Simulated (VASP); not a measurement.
# Quasiparticle energies of VBiO4 (Dreyerite) in VASP, part 4 of 6

How does the gap of VBiO4 (Dreyerite) change from the starting functional to GW? The cell has space group I4_1/amd. The start is a cell from a database of measured crystal structures.

VASP 6.6.1, plane waves and PAW; the level of theory is named at each step.

So far, quasiparticle gap on the mesh (eV): step 4 (evGW0) 5.40. Also gap on the k-mesh (eV): step 2 (ground state) 3.76.

### Step 5. QPGW0

This step: QPGW0 on r2SCAN+U, spin-polarised from an antiferromagnetic start; plane waves and PAW (V_sv_GW, Bi_d_GW, O_GW) (VASP 6.6.1).

Here the orbitals are updated too, by diagonalising a Hermitian self-energy in the bands up to NBANDSGW. The Hubbard tags are dropped, since the self-energy takes the place of U.

INCAR

```
SYSTEM = VBiO4
PREC = Accurate
ENCUT = 440
ISMEAR = 0
SIGMA = 0.01
LREAL = .FALSE.
METAGGA = R2SCAN
LASPH = .TRUE.
NBANDS = 672
ISPIN = 2
MAGMOM = 2 -2 0 0 0 0 0 0 0 0 0 0
LMAXMIX = 4
ALGO = QPGW0
NELMGW = 4
ENCUTGW = 140
NOMEGA = 48
PRECFOCK = Fast
NBANDSGW = 80
LWAVE = .FALSE.
LCHARG = .FALSE.
```

POSCAR

```
VBiO4
1.0
   -3.6515000000      3.6515000000      3.2920000000
    3.6515000000     -3.6515000000      3.2920000000
    3.6515000000      3.6515000000     -3.2920000000
V Bi O
2 2 8
Direct
    0.5000000000      0.5000000000      0.0000000000
    0.2500000000      0.7500000000      0.5000000000
    0.7500000000      0.2500000000      0.5000000000
    0.0000000000      0.0000000000      0.0000000000
    0.1550000000      0.3330000000      0.8220000000
    0.0830000000      0.7610000000      0.6780000000
    0.5110000000      0.3330000000      0.1780000000
    0.0830000000      0.4050000000      0.3220000000
    0.5950000000      0.9170000000      0.6780000000
    0.6670000000      0.8450000000      0.1780000000
    0.2390000000      0.9170000000      0.3220000000
    0.6670000000      0.4890000000      0.8220000000
```

KPOINTS

```
Automatic mesh
0
Gamma
2 2 2
0 0 0
```

PAW data sets: V_sv_GW, Bi_d_GW and O_GW (PBE family, release 64).

Command:

```bash
$ mpirun -np 16 vasp_std
```

The program printed:

```text
[banner, memory and clock lines left out]
running   16 mpi-ranks, on    1 nodes
 distrk:  each k-point on   16 cores,    1 groups
 distr:  one band on    1 cores,   16 groups

 POSCAR found type information on POSCAR V BiO
 POSCAR found :  3 types and      12 ions
 [... a notice as in an earlier step ...]

 [... a notice as in an earlier step ...]

 [... a notice as in an earlier step ...]

 LDA part: xc-table for (None), standard interpolation
 found WAVECAR, reading the header
 POSCAR, INCAR and KPOINTS ok, starting setup
 FFT: planning ... GRIDC
 FFT: planning ... GRID_SOFT
 FFT: planning ... GRID
 reading WAVECAR
 the WAVECAR file was read successfully
 initial charge from wavefunction
 available memory per node:     44.10 GB, setting MAXMEM to     45155

 The Fermi energy was updated, please check that it is located mid-gap
 values below the HOMO (VB) or above the LUMO (CB) will cause erroneous energies
 E-fermi :   2.9886

 calculate exact exchange contribution
 the WAVEDER file was read successfully
 [... a notice as in an earlier step ...]

energies w=
    0.000    0.000    2.214    0.000    4.420    0.000    6.609    0.000
    8.776    0.000   10.913    0.000   13.018    0.000   15.086    0.000
   17.119    0.000   19.114    0.000   21.075    0.000   23.004    0.000
[... 6 lines left out ...]
   85.456    0.000   91.085    0.000   97.564    0.000  105.124    0.000
  114.084    0.000  124.895    0.000  138.214    0.000  155.046    0.000
  176.993    0.000  206.788    0.000  249.492    0.000  315.664    0.000
 responsefunction array rank=     672
 LDA part: xc-table for (None), standard interpolation

 min. memory requirement per mpi rank    688.5 MB, per node  11015.4 MB

 allocating   3 responsefunctions rank=   672
 shmem allocating  48 responsefunctions rank=   672
 response function shared by NCSHMEM nodes    1
 Doing            3  frequencies on each core in blocks of           48
NQ=   1    0.0000    0.0000    0.0000,
|.|....|......|.........|.........|.|.........|....|.........|......|.........|.........|.........|.........|.........|.........|.........|.........|.........|.........|.........|.........|.........|.........
 performed       1928000 updates of chi_q(r,r)
 total number of BLAS operations       6536.92 Gflops
NQ=   2    0.5000    0.0000    0.0000,
|.|....|......|.........|.........|.|.........|....|.........|......|.........|.........|.........|.........|.........|.........|.........|.........|.........|.........|.........|.........|.........|.........
 performed       4716000 updates of chi_q(r,r)
 total number of BLAS operations      16312.30 Gflops
NQ=   3    0.5000    0.5000    0.0000,
|.|....|......|.........|.........|.|.........|....|.........|......|.........|.........|.........|.........|.........|.........|.........|.........|.........|.........|.........|.........|.........|.........
 performed       7074000 updates of chi_q(r,r)
 total number of BLAS operations      24480.23 Gflops
NQ=   4    0.5000    0.5000    0.5000,
|.|....|......|.........|.........|.|.........|....|.........|......|.........|.........|.........|.........|.........|.........|.........|.........|.........|.........|.........|.........|.........|.........
 performed       9002000 updates of chi_q(r,r)
 total number of BLAS operations      31239.93 Gflops
 resolving degeneracies of screened two electron integrals

 calculate QP shifts <psi_nk| G(iteration)W_0 |psi_nk>: iteration 1

 QP shifts <psi_nk| G(iteration)W_0 |psi_nk>: iteration 1
 SMALL_SPACE_GROUP: spinflip detected (yet untested)
 SMALL_SPACE_GROUP: spinflip detected (yet untested)
 SMALL_SPACE_GROUP: spinflip detected (yet untested)
 SMALL_SPACE_GROUP: spinflip detected (yet untested)
 SMALL_SPACE_GROUP: spinflip detected (yet untested)
 SMALL_SPACE_GROUP: spinflip detected (yet untested)
 SMALL_SPACE_GROUP: spinflip detected (yet untested)
 SMALL_SPACE_GROUP: spinflip detected (yet untested)
 NQ=           1  operations          16
 SMALL_SPACE_GROUP: spinflip detected (yet untested)
 SMALL_SPACE_GROUP: spinflip detected (yet untested)
 SMALL_SPACE_GROUP: spinflip detected (yet untested)
 SMALL_SPACE_GROUP: spinflip detected (yet untested)
 SMALL_SPACE_GROUP: spinflip detected (yet untested)
 SMALL_SPACE_GROUP: spinflip detected (yet untested)
 SMALL_SPACE_GROUP: spinflip detected (yet untested)
 SMALL_SPACE_GROUP: spinflip detected (yet untested)
 SMALL_SPACE_GROUP: spinflip detected (yet untested)
 SMALL_SPACE_GROUP: spinflip detected (yet untested)
 SMALL_SPACE_GROUP: spinflip detected (yet untested)
 SMALL_SPACE_GROUP: spinflip detected (yet untested)
 SMALL_SPACE_GROUP: spinflip detected (yet untested)
 SMALL_SPACE_GROUP: spinflip detected (yet untested)
 SMALL_SPACE_GROUP: spinflip detected (yet untested)
 SMALL_SPACE_GROUP: spinflip detected (yet untested)
 SMALL_SPACE_GROUP: spinflip detected (yet untested)
 SMALL_SPACE_GROUP: spinflip detected (yet untested)
 SMALL_SPACE_GROUP: spinflip detected (yet untested)
 SMALL_SPACE_GROUP: spinflip detected (yet untested)
 SMALL_SPACE_GROUP: spinflip detected (yet untested)
 SMALL_SPACE_GROUP: spinflip detected (yet untested)
 SMALL_SPACE_GROUP: spinflip detected (yet untested)
 SMALL_SPACE_GROUP: spinflip detected (yet untested)
 SMALL_SPACE_GROUP: spinflip detected (yet untested)
 SMALL_SPACE_GROUP: spinflip detected (yet untested)
 SMALL_SPACE_GROUP: spinflip detected (yet untested)
 SMALL_SPACE_GROUP: spinflip detected (yet untested)
 SMALL_SPACE_GROUP: spinflip detected (yet untested)
 SMALL_SPACE_GROUP: spinflip detected (yet untested)
 SMALL_SPACE_GROUP: spinflip detected (yet untested)
 SMALL_SPACE_GROUP: spinflip detected (yet untested)
 SMALL_SPACE_GROUP: spinflip detected (yet untested)
 SMALL_SPACE_GROUP: spinflip detected (yet untested)
 SMALL_SPACE_GROUP: spinflip detected (yet untested)
 SMALL_SPACE_GROUP: spinflip detected (yet untested)
 SMALL_SPACE_GROUP: spinflip detected (yet untested)
 SMALL_SPACE_GROUP: spinflip detected (yet untested)
 SMALL_SPACE_GROUP: spinflip detected (yet untested)
 SMALL_SPACE_GROUP: spinflip detected (yet untested)
 SMALL_SPACE_GROUP: spinflip detected (yet untested)
 SMALL_SPACE_GROUP: spinflip detected (yet untested)
 SMALL_SPACE_GROUP: spinflip detected (yet untested)
[...]
SMALL_SPACE_GROUP: spinflip detected (yet untested)
 SMALL_SPACE_GROUP: spinflip detected (yet untested)
 SMALL_SPACE_GROUP: spinflip detected (yet untested)
 SMALL_SPACE_GROUP: spinflip detected (yet untested)
 SMALL_SPACE_GROUP: spinflip detected (yet untested)
[... 35 lines left out ...]
 SMALL_SPACE_GROUP: spinflip detected (yet untested)
 SMALL_SPACE_GROUP: spinflip detected (yet untested)
 SMALL_SPACE_GROUP: spinflip detected (yet untested)
 SMALL_SPACE_GROUP: spinflip detected (yet untested)
 SMALL_SPACE_GROUP: spinflip detected (yet untested)
 SMALL_SPACE_GROUP: spinflip detected (yet untested)
 SMALL_SPACE_GROUP: spinflip detected (yet untested)
 SMALL_SPACE_GROUP: spinflip detected (yet untested)
 SMALL_SPACE_GROUP: spinflip detected (yet untested)
 SMALL_SPACE_GROUP: spinflip detected (yet untested)
 SMALL_SPACE_GROUP: spinflip detected (yet untested)
 SMALL_SPACE_GROUP: spinflip detected (yet untested)
 SMALL_SPACE_GROUP: spinflip detected (yet untested)
 SMALL_SPACE_GROUP: spinflip detected (yet untested)
 SMALL_SPACE_GROUP: spinflip detected (yet untested)
 SMALL_SPACE_GROUP: spinflip detected (yet untested)
 SMALL_SPACE_GROUP: spinflip detected (yet untested)
 SMALL_SPACE_GROUP: spinflip detected (yet untested)
 SMALL_SPACE_GROUP: spinflip detected (yet untested)
 SMALL_SPACE_GROUP: spinflip detected (yet untested)
 SMALL_SPACE_GROUP: spinflip detected (yet untested)
 SMALL_SPACE_GROUP: spinflip detected (yet untested)
 SMALL_SPACE_GROUP: spinflip detected (yet untested)
 SMALL_SPACE_GROUP: spinflip detected (yet untested)
 SMALL_SPACE_GROUP: spinflip detected (yet untested)
 SMALL_SPACE_GROUP: spinflip detected (yet untested)
 SMALL_SPACE_GROUP: spinflip detected (yet untested)
 SMALL_SPACE_GROUP: spinflip detected (yet untested)
 SMALL_SPACE_GROUP: spinflip detected (yet untested)
 SMALL_SPACE_GROUP: spinflip detected (yet untested)
 SMALL_SPACE_GROUP: spinflip detected (yet untested)
 SMALL_SPACE_GROUP: spinflip detected (yet untested)
 SMALL_SPACE_GROUP: spinflip detected (yet untested)
 SMALL_SPACE_GROUP: spinflip detected (yet untested)
 SMALL_SPACE_GROUP: spinflip detected (yet untested)
 SMALL_SPACE_GROUP: spinflip detected (yet untested)
 SMALL_SPACE_GROUP: spinflip detected (yet untested)
 SMALL_SPACE_GROUP: spinflip detected (yet untested)
 SMALL_SPACE_GROUP: spinflip detected (yet untested)
 SMALL_SPACE_GROUP: spinflip detected (yet untested)
 SMALL_SPACE_GROUP: spinflip detected (yet untested)
 SMALL_SPACE_GROUP: spinflip detected (yet untested)
 SMALL_SPACE_GROUP: spinflip detected (yet untested)
 SMALL_SPACE_GROUP: spinflip detected (yet untested)
 SMALL_SPACE_GROUP: spinflip detected (yet untested)
 SMALL_SPACE_GROUP: spinflip detected (yet untested)
 SMALL_SPACE_GROUP: spinflip detected (yet untested)
 SMALL_SPACE_GROUP: spinflip detected (yet untested)
 SMALL_SPACE_GROUP: spinflip detected (yet untested)
 SMALL_SPACE_GROUP: spinflip detected (yet untested)
 SMALL_SPACE_GROUP: spinflip detected (yet untested)
 SMALL_SPACE_GROUP: spinflip detected (yet untested)
 SMALL_SPACE_GROUP: spinflip detected (yet untested)
 SMALL_SPACE_GROUP: spinflip detected (yet untested)
 SMALL_SPACE_GROUP: spinflip detected (yet untested)
 SMALL_SPACE_GROUP: spinflip detected (yet untested)
 SMALL_SPACE_GROUP: spinflip detected (yet untested)
 SMALL_SPACE_GROUP: spinflip detected (yet untested)
 SMALL_SPACE_GROUP: spinflip detected (yet untested)
 SMALL_SPACE_GROUP: spinflip detected (yet untested)
 SMALL_SPACE_GROUP: spinflip detected (yet untested)
 SMALL_SPACE_GROUP: spinflip detected (yet untested)
 SMALL_SPACE_GROUP: spinflip detected (yet untested)
 SMALL_SPACE_GROUP: spinflip detected (yet untested)
 SMALL_SPACE_GROUP: spinflip detected (yet untested)
 SMALL_SPACE_GROUP: spinflip detected (yet untested)
 SMALL_SPACE_GROUP: spinflip detected (yet untested)
 SMALL_SPACE_GROUP: spinflip detected (yet untested)
 SMALL_SPACE_GROUP: spinflip detected (yet untested)
 SMALL_SPACE_GROUP: spinflip detected (yet untested)
 SMALL_SPACE_GROUP: spinflip detected (yet untested)
 SMALL_SPACE_GROUP: spinflip detected (yet untested)
 SMALL_SPACE_GROUP: spinflip detected (yet untested)
 SMALL_SPACE_GROUP: spinflip detected (yet untested)
 SMALL_SPACE_GROUP: spinflip detected (yet untested)
 SMALL_SPACE_GROUP: spinflip detected (yet untested)
 SMALL_SPACE_GROUP: spinflip detected (yet untested)
 SMALL_SPACE_GROUP: spinflip detected (yet untested)
 SMALL_SPACE_GROUP: spinflip detected (yet untested)
 SMALL_SPACE_GROUP: spinflip detected (yet untested)
 SMALL_SPACE_GROUP: spinflip detected (yet untested)
 SMALL_SPACE_GROUP: spinflip detected (yet untested)
 SMALL_SPACE_GROUP: spinflip detected (yet untested)
 SMALL_SPACE_GROUP: spinflip detected (yet untested)
 SMALL_SPACE_GROUP: spinflip detected (yet untested)
 SMALL_SPACE_GROUP: spinflip detected (yet untested)
 SMALL_SPACE_GROUP: spinflip detected (yet untested)
 SMALL_SPACE_GROUP: spinflip detected (yet untested)
 SMALL_SPACE_GROUP: spinflip detected (yet untested)
 SMALL_SPACE_GROUP: spinflip detected (yet untested)
 SMALL_SPACE_GROUP: spinflip detected (yet untested)
 SMALL_SPACE_GROUP: spinflip detected (yet untested)
 SMALL_SPACE_GROUP: spinflip detected (yet untested)
 SMALL_SPACE_GROUP: spinflip detected (yet untested)
 SMALL_SPACE_GROUP: spinflip detected (yet untested)
 SMALL_SPACE_GROUP: spinflip detected (yet untested)
 SMALL_SPACE_GROUP: spinflip detected (yet untested)
 SMALL_SPACE_GROUP: spinflip detected (yet untested)
 SMALL_SPACE_GROUP: spinflip detected (yet untested)
 SMALL_SPACE_GROUP: spinflip detected (yet untested)
 SMALL_SPACE_GROUP: spinflip detected (yet untested)
 SMALL_SPACE_GROUP: spinflip detected (yet untested)
 SMALL_SPACE_GROUP: spinflip detected (yet untested)
 SMALL_SPACE_GROUP: spinflip detected (yet untested)
 SMALL_SPACE_GROUP: spinflip detected (yet untested)
 SMALL_SPACE_GROUP: spinflip detected (yet untested)
 SMALL_SPACE_GROUP: spinflip detected (yet untested)
 SMALL_SPACE_GROUP: spinflip detected (yet untested)
 SMALL_SPACE_GROUP: spinflip detected (yet untested)
 SMALL_SPACE_GROUP: spinflip detected (yet untested)
 SMALL_SPACE_GROUP: spinflip detected (yet untested)
 SMALL_SPACE_GROUP: spinflip detected (yet untested)
 SMALL_SPACE_GROUP: spinflip detected (yet untested)
 SMALL_SPACE_GROUP: spinflip detected (yet untested)
 entering main loop
```

Elapsed: 37 min, on 16 MPI ranks of AMD EPYC 7R43, shared host; peak memory 12 GiB.

Parts of OUTCAR (step 5):

```text
   NELECT =     108.0000    total number of electrons

 E-fermi :   2.9886

 QP shifts <psi_nk| G(iteration)W_0 |psi_nk>: iteration 1
 k-point   1 :       0.0000    0.0000    0.0000
  band No. DFT-energies  QP-energies  QP-e(diag)   sigma(DFT)    Z            occupation
    ...
     51       0.5048      -0.2247      -0.2247      -0.4224       0.7867       1.0000
     52       0.6874       0.0746       0.0735      -0.0922       0.7874       1.0000
     53       0.6874       0.0746       0.0735      -0.0922       0.7874       1.0000
     54       0.8864       0.2201       0.2223       0.0406       0.7853       1.0000
     55       5.3075       6.2574       6.2917       6.5635       0.7836       0.0000
     56       5.3737       6.4662       6.5109       6.7882       0.8039       0.0000
     57       5.8213       7.0375       7.0269       7.3744       0.7763       0.0000
     58       5.9036       7.0706       7.0626       7.3889       0.7803       0.0000
    ...

 k-point   2 :       0.5000    0.0000    0.0000
  band No. DFT-energies  QP-energies  QP-e(diag)   sigma(DFT)    Z            occupation
    ...
     51       0.3585      -0.4248      -0.4133      -0.6198       0.7890       1.0000
     52       0.6144      -0.0113      -0.0151      -0.1781       0.7944       1.0000
     53       0.7456       0.0540       0.0552      -0.1323       0.7864       1.0000
     54       1.1102       0.5700       0.5697       0.4345       0.7999       1.0000
     55       4.8671       5.6929       5.6988       5.9132       0.7950       0.0000
     56       5.3231       6.2375       6.2504       6.4843       0.7986       0.0000
     57       5.4513       6.4939       6.5131       6.7977       0.7887       0.0000
     58       5.6243       6.7495       6.7623       7.0701       0.7871       0.0000
    ...

 QP shifts <psi_nk| G(iteration)W_0 |psi_nk>: iteration 2
 k-point   1 :       0.0000    0.0000    0.0000
  band No. DFT-energies  QP-energies  QP-e(diag)   sigma(DFT)    Z            occupation
    ...
     51      -0.2247      -0.4614      -0.4614      -0.5236       0.7921       1.0000
     52       0.0746      -0.1540      -0.1539      -0.2138       0.7923       1.0000
     53       0.0746      -0.1540      -0.1539      -0.2138       0.7923       1.0000
     54       0.2201      -0.0141      -0.0138      -0.0756       0.7910       1.0000
     55       6.2574       6.5418       6.5445       6.6208       0.7903       0.0000
     56       6.4662       6.7286       6.7405       6.8038       0.8124       0.0000
     57       7.0375       7.3264       7.3238       7.4038       0.7814       0.0000
     58       7.0706       7.3344       7.3361       7.4086       0.7854       0.0000
    ...

 QP shifts <psi_nk| G(iteration)W_0 |psi_nk>: iteration 3
 k-point   1 :       0.0000    0.0000    0.0000
  band No. DFT-energies  QP-energies  QP-e(diag)   sigma(DFT)    Z            occupation
    ...
     51      -0.4614      -0.6269      -0.6269      -0.6703       0.7924       1.0000
     52      -0.1540      -0.3209      -0.3209      -0.3646       0.7928       1.0000
     53      -0.1540      -0.3209      -0.3209      -0.3646       0.7928       1.0000
     54      -0.0141      -0.1837      -0.1836      -0.2282       0.7918       1.0000
     55       6.5418       6.5554       6.5557       6.5593       0.7914       0.0000
     56       6.7286       6.7545       6.7542       6.7600       0.8146       0.0000
     57       7.3264       7.3064       7.3057       7.2999       0.7814       0.0000
     58       7.3344       7.3082       7.3040       7.2957       0.7867       0.0000
    ...

 QP shifts <psi_nk| G(iteration)W_0 |psi_nk>: iteration 4
 k-point   1 :       0.0000    0.0000    0.0000
  band No. DFT-energies  QP-energies  QP-e(diag)   sigma(DFT)    Z            occupation
    ...
     51      -0.6269      -0.6941      -0.6941      -0.7118       0.7916       1.0000
     52      -0.3209      -0.3890      -0.3891      -0.4069       0.7928       1.0000
     53      -0.3209      -0.3890      -0.3891      -0.4069       0.7928       1.0000
     54      -0.1837      -0.2531      -0.2530      -0.2713       0.7913       1.0000
     55       6.5554       6.4042       6.4031       6.3627       0.7906       0.0000
     56       6.7545       6.6559       6.6528       6.6296       0.8141       0.0000
     57       7.3073       7.1472       7.1477       7.1044       0.7866       0.0000
     58       7.3073       7.1501       7.1451       7.0997       0.7811       0.0000
    ...

[... 14 parts as in an earlier step ...]

[... 16 further parts left out ...]
```

This step gave:

* quasiparticle gap on the mesh: 5.634 eV
* smallest direct quasiparticle gap on the mesh: 5.634 eV

QP gap by iteration, by row:

```csv
iteration,gap (eV),direct gap (eV)
1,5.123,5.123
2,5.546,5.546
3,5.7,5.7
4,5.634,5.634
```

GW takes the gap from 3.757 to 5.634 eV. That is +230 meV against evGW0 on r2SCAN+U. The last pass still moved it by -66 meV. Spin-orbit coupling is left out. The value holds for 672 bands, ENCUTGW = 140 eV and this mesh, and isn't shown to be converged in them. VASP warns that the automatic setting of its frequency mesh failed and advises more k points, so the value is in doubt.

### Correction: the frequency grid was too coarse

One thing was left open. The log of the run of evGW0 on r2SCAN+U for VBiO4 with 672 bands and a gap of 5.404 eV says:

```text
|     Automatic setting of frequency mesh for GW failed. Frequency mesh       |
|     properly not suitable for determining QP energies. Consider             |
|     increasing number of kpoints.                                           |
```

NOMEGA = 48 has to cover frequencies up to 316 eV, and near 10 eV its points are 2.14 eV apart. Its first step, 2.21 eV, is too large beside a starting gap of 3.76 eV. The warning suggests more k points, but the grid itself can be refined on the same mesh. Unless CSHIFT is set, fewer frequencies also mean a wider broadening of the response, and a wide broadening shifts the quasiparticle levels.

The rerun takes more frequencies, sets the end of the grid's dense part (OMEGAMAX), and fixes CSHIFT so that grid and broadening can be tested one at a time. After a fresh ground state and empty bands, the GW step runs with these changes:

```diff
-NOMEGA = 48
+NOMEGA = 384
+MAXMEM = 1400
+OMEGAMAX = 30
+CSHIFT = 0.2
```

MAXMEM only caps each rank's memory. The series that tests it:

| run | NOMEGA | OMEGAMAX (eV) | CSHIFT (eV) | spacing near 10 eV (eV) | grid warning | gap (eV) | wall time |
| --- | --- | --- | --- | --- | --- | --- | --- |
| first run | 48 | default | default | 2.14 | yes | 5.404 | 16 min |
| the same again | 48 | default | default | 2.14 | yes | 5.403 | 12 min |
| test | 192 | 30 | 0.4 | 0.30 | no | 4.373 | 18 min |
| test | 192 | 30 | 0.2 | 0.30 | no | 4.347 | 17 min |
| rerun | 384 | 30 | 0.2 | 0.15 | no | 4.358 | 25 min |

Doubling the grid from 192 to 384 points moves the gap by 11 meV, and the warning is gone. Halving the broadening from 0.4 to 0.2 eV moves it by 26 meV. So the frequency integration is now good to about 0.03 eV. The first run was on 16 MPI ranks of AMD EPYC 7R43 (Zen 3), shared host. The new runs used another build of VASP 6.6.1, on 32 MPI ranks of AMD EPYC (Zen 3) in a virtual machine, shared host.

Each of these GW runs was repeated in this way:

| run | first gap (eV) | rerun (eV) | change (eV) | NOMEGA | last doubling (eV) | wall time, on various hosts |
| --- | --- | --- | --- | --- | --- | --- |
| evGW0 on r2SCAN+U | 5.404 | 4.358 | -1.046 | 48 → 384 | +0.011 | 16 min (16 ranks) → 25 min (32 ranks) |
| QPGW0 on r2SCAN+U (step 5) | 5.634 | 4.872 | -0.762 | 48 → 768 | -0.037 | 37 min (16 ranks) → 31 min (16 ranks) |

The gaps move by -1.046 to -0.762 eV. The reruns' values replace the first ones, but for the doubts below. Any other number above that rests on the quasiparticle levels is still that of the coarse grid. Convergence in the bands, the response cutoff and the k mesh is a separate matter, which this test doesn't settle.

- QPGW0 on r2SCAN+U (step 5). Iterated levels are sensitive to grid and broadening: over the finer runs of its series the gap ranges from 4.87 to 4.91 eV, so the rerun's is at least that uncertain. The last of its 4 passes still moves the gap by 0.09 eV, so it hasn't reached self-consistency.

(Continued in part 5 of 6.)

[Lines on the potential files, build, host, timing and source positions are cut from VASP's logs without a mark.]

[Logs are printed without paths, hosts, clocks, repeated set-up lines and the standing remarks that a program may print on its own settings, such as how far it seeks lower states.]

[Hosts, paths, dates, database ids (printed as entryN), source tags and the programs' standing remarks are cut or masked in the printed files.]

[Pressures printed for these runs are not shown converged in the cutoff: they can be off by several GPa and have the wrong sign.]

[In band tables of VASP the shares of atoms and orbitals are scaled to a sum of 1 inside the atoms' spheres.]
